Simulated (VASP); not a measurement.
Crystal: Te2As.

```
CELL_PARAMETERS angstrom
3.86817 0.00000 0.00000
0.00000 3.86817 0.00000
0.00000 0.00000 11.26870
ATOMIC_POSITIONS crystal
Te 0.50000 0.00000 0.75530
Te 0.00000 0.50000 0.24470
Te 0.50000 0.00000 0.07760
Te 0.00000 0.50000 0.92240
As 0.50000 0.00000 0.36650
As 0.00000 0.50000 0.63350
```

The cell was built from a structure type or drawn by symmetry, and may not be a known phase.

```yaml
Program: VASP 6.6.1
Task: relaxation of cell and atoms
Functional: PBE
Potentials_or_basis: VASP PAW PBE potentials, release 64 (Te, As)
Cutoff: 600 eV
k_mesh: 4 × 4 × 2
Occupations: gaussian, width 0.1 eV
Spin: no spin polarisation
```

At the start: pressure -0.5 GPa; volume 28.10 Å³/atom.

Question: How do energy, volume and symmetry change on relaxing?

Answer: Over 69 steps the energy falls by 425.8 meV/atom and the volume is 29.37 Å³/atom (+4.5 %); space group P4/nmm (No. 129, to 0.1 Å) before and after.

The path:
| step | energy change (eV) | largest force (eV/Å) | pressure (GPa) | volume (Å³) |
| --- | --- | --- | --- | --- |
| 1 | 0.0000 | 1.1910 | -0.50 | 168.61 |
| 3 | -0.4812 | 0.7045 | 3.48 | 160.03 |
| 5 | -0.5404 | 0.3876 | 4.66 | 158.57 |
| 7 | -0.7621 | 0.1998 | 2.48 | 168.11 |
| 9 | -0.8492 | 0.1619 | -0.89 | 176.16 |
| 11 | -0.8520 | 0.1271 | -0.42 | 174.85 |
| 13 | -0.8735 | 0.1736 | -0.11 | 172.90 |
| 15 | -1.0435 | 0.6705 | 2.49 | 163.78 |
| 17 | -1.2031 | 0.7082 | 4.60 | 157.66 |
| 19 | -1.2146 | 0.7534 | 5.92 | 154.82 |
| 21 | -1.2198 | 0.7535 | 6.14 | 154.43 |
| 23 | -1.2267 | 0.7463 | 6.39 | 153.99 |
| 25 | -1.2701 | 0.7409 | 5.91 | 154.88 |
| 27 | -1.4112 | 0.7125 | 4.13 | 158.45 |
| 29 | -1.5500 | 0.6698 | -0.85 | 173.12 |
| 31 | -1.5806 | 0.6756 | 0.12 | 169.48 |
| 33 | -1.6595 | 0.5975 | -0.49 | 171.71 |
| 35 | -1.7274 | 0.4346 | -0.73 | 173.65 |
| 37 | -1.7419 | 0.5863 | 3.10 | 165.00 |
| 39 | -1.8190 | 0.4357 | 0.91 | 170.02 |
| 41 | -1.8148 | 1.1001 | -1.05 | 179.95 |
| 43 | -1.9384 | 0.7918 | -0.61 | 175.41 |
| 45 | -2.0354 | 1.4156 | 1.30 | 179.35 |
| 47 | -2.1152 | 0.9785 | 0.56 | 178.45 |
| 49 | -2.2262 | 1.0203 | 0.62 | 182.03 |
| 51 | -2.3229 | 0.4842 | -0.66 | 185.23 |
| 53 | -2.4971 | 0.3152 | 0.46 | 178.63 |
| 55 | -2.5081 | 0.3646 | 0.84 | 176.79 |
| 57 | -2.5277 | 0.3148 | 0.03 | 176.99 |
| 59 | -2.5375 | 0.1966 | 0.09 | 177.15 |
| 61 | -2.5430 | 0.1155 | -0.16 | 177.77 |
| 63 | -2.5491 | 0.0917 | -0.39 | 177.97 |
| 65 | -2.5512 | 0.0975 | -0.06 | 176.68 |
| 67 | -2.5526 | 0.0609 | 0.02 | 176.38 |
| 69 | -2.5547 | 0.0142 | -0.03 | 176.19 |

Final structure:
```
CELL_PARAMETERS angstrom
4.23285 0.00000 0.00000
0.00000 4.23285 0.00000
0.00000 0.00000 9.83379
ATOMIC_POSITIONS crystal
Te 0.50000 0.00000 0.64507
Te 0.00000 0.50000 0.35493
Te 0.50000 0.00000 0.02928
Te 0.00000 0.50000 0.97072
As 0.50000 0.00000 0.35755
As 0.00000 0.50000 0.64245
```

Caveat: the k points lie up to 0.37 Å⁻¹ apart in the final cell.

The PBE cell relaxation behind this (6 atoms in its input) needed 23 min on one MPI rank of AMD EPYC 9R45 (Zen 5). Launch command: `mpirun -np 1 vasp_std > vasp.out`. The host was shared with other jobs, which can slow a run.

A closer look at the VASP input:

The output of the VASP run above holds a warning:

```
Your highest band is occupied at some k-points! Unless you are
performing a calculation for an insulator or semiconductor, without [...]
```

With 21 bands the highest one wasn't always empty. A run without an empty band can't tell whether further states should be occupied, and if they should, its results are off.

So the calculation was run again with this line in the INCAR, and nothing else changed:

```
NBANDS = 30
```

The warning no longer appears.

|  | first run | second run |
| --- | --- | --- |
| energy per atom, σ → 0 (eV) | -3.5872 | -3.5918 |
| relaxed volume per atom (Å³) | 29.37 | 29.43 |
| relaxed length of the first cell vector (Å) | 4.233 | 4.223 |
| relaxed length of the third cell vector (Å) | 9.834 | 9.901 |

With the change the energy per atom falls by 0.0046 eV. As far as this setting goes, the second run's values are the better ones. But the second run ends far from its input cell, whose plane waves it kept, so it should be relaxed again from there. The other settings and the input cell are as before, and weren't tested. The table's cell vectors are those of the input file, which needn't be the axes named or drawn above.

Both runs used VASP 6.6.1, the later one in a build with local bug fixes that don't change this comparison. The second took 37 min on one core of an Intel Xeon 6975P-C, on a shared host.
